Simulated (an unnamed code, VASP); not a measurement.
One calculation of Ce3CoBr3, two programs

INCAR

```
SYSTEM = Ce3CoBr3
  PREC = Accurate
  ENCUT = 600
  EDIFF = 1E-6
  ISMEAR = -1
  SIGMA = 0.15
  LREAL = .False.
  LASPH = .True.
  NELM = 100
  ALGO = Normal
  ISIF = 3
  LWAVE = .False.
  LCHARG = .False.
  GGA = PS
  IBRION = 2
  NSW = 60
  EDIFFG = -0.01
```

Contents of KPOINTS:

```
Automatic mesh
0
Gamma
  3 3 3
  0 0 0
```

The input POSCAR:

```
Ce3CoBr3
1.0
    5.9065330000      0.0000000000      0.0000000000
    0.0000000000      5.9065330000      0.0000000000
    0.0000000000      0.0000000000      5.9065330000
Ce Co Br
3 1 3
Direct
    0.5000000000      0.5000000000      0.0000000000
    0.0000000000      0.5000000000      0.5000000000
    0.5000000000      0.0000000000      0.5000000000
    0.5000000000      0.5000000000      0.5000000000
    0.5000000000      0.0000000000      0.0000000000
    0.0000000000      0.5000000000      0.0000000000
    0.0000000000      0.0000000000      0.5000000000
```

Input for the unnamed code:

```yaml
crystal:
  lattice:
    - [5.906533, 0.0, 0.0]
    - [0.0, 5.906533, 0.0]
    - [0.0, 0.0, 5.906533]
  atoms:
    - { symbol: Ce, position: [0.5, 0.5, 0.0] }
    - { symbol: Ce, position: [0.0, 0.5, 0.5] }
    - { symbol: Ce, position: [0.5, 0.0, 0.5] }
    - { symbol: Co, position: [0.5, 0.5, 0.5] }
    - { symbol: Br, position: [0.5, 0.0, 0.0] }
    - { symbol: Br, position: [0.0, 0.5, 0.0] }
    - { symbol: Br, position: [0.0, 0.0, 0.5] }
  symmetry: { tolerance: 0.0003 }
kpoints:
  mp_grid: { grid: [3, 3, 3], shift: [0, 0, 0] }
magnetization:
  spin_polarized: false
scf:
  occupations: { method: fermi_dirac, width: 0.15 }
  mixing: { algorithm: broyden, beta: 0.9 }
  lower_state_search: "off"
hamiltonian:
  pseudopotentials: { kind: paw }
  xc: pbesol
basis:
  ecutwfc: 420
output:
  forces: true
  stress: true
  eigenvalues: true
relax:
  max_steps: 40
  cell: {}
```

Alike in both runs: task relaxation of cell and atoms; functional PBEsol; k mesh 3 × 3 × 3; occupations fermi-dirac, width 0.15 eV; no spin polarisation.

|  | VASP | unnamed code |
| --- | --- | --- |
| version | VASP 6.6.1 | unnamed code |
| potentials or method | VASP PAW PBE potentials, release 64 (Ce, Co, Br), cutoff 600 eV | PAW plane waves |
| valence electrons in the cell | 66 | 74 |

|  | VASP | unnamed code | unnamed code less VASP |
| --- | --- | --- | --- |
| gap on the k mesh at the Fermi level, each at its own relaxed structure (eV) | none | none | - |
| relaxed volume (Å³/atom) | 27.52 | 27.76 | +0.243 |
| relaxed length of the cell vector where the two differ most in proportion (Å) | 5.775 | 5.792 | +0.0169 |

VASP's potentials were made for PBE, not for PBEsol. A gap of «none» marks a metal or a gap that the smearing closes. VASP's potentials hold 66 valence electrons a cell and the unnamed code's 74, so a difference there can come from the potentials and not from the codes.

Spin-orbit coupling is off throughout.

Checking the settings:

The output of the VASP run above holds a warning:

```
Your highest band is occupied at some k-points! Unless you are
performing a calculation for an insulator or semiconductor, without
unoccupied bands, you have included TOO FEW BANDS!! Please increase
the parameter NBANDS in file INCAR to ensure that the highest band
is unoccupied at all k-points. It is always recommended to include
a few unoccupied bands to accelerate the convergence of
molecular-dynamics runs (even for insulators or semiconductors),
since the presence of unoccupied bands improves wavefunction
prediction and helps to suppress 'band-crossings'.
```

With 39 bands the highest one wasn't always empty. A run without an empty band can't tell whether further states should be occupied, and if they should, its results are off.

The run was repeated with this line in the INCAR, all else as before:

```
NBANDS = 55
```

The warning no longer appears.

|  | first run | second run |
| --- | --- | --- |
| energy per atom, σ → 0 (eV) | -5.6281 | -5.6215 |
| relaxed volume per atom (Å³) | 27.52 | 27.70 |
| relaxed length of the first cell vector (Å) | 5.775 | 5.788 |

With the change the energy per atom rises by 0.0066 eV. As far as this setting goes, the second run's values are the better ones. The other settings and the input cell are as before, and weren't tested.

Both runs used VASP 6.6.1, the later one in a build with local bug fixes that don't change this comparison.

Launch command of the unnamed-code run:

```sh
dft run input.yaml --threads 1 --pin off --max-ram 2560MiB --backend cpu --events-out ev --progress --plain --runs-dir out
```
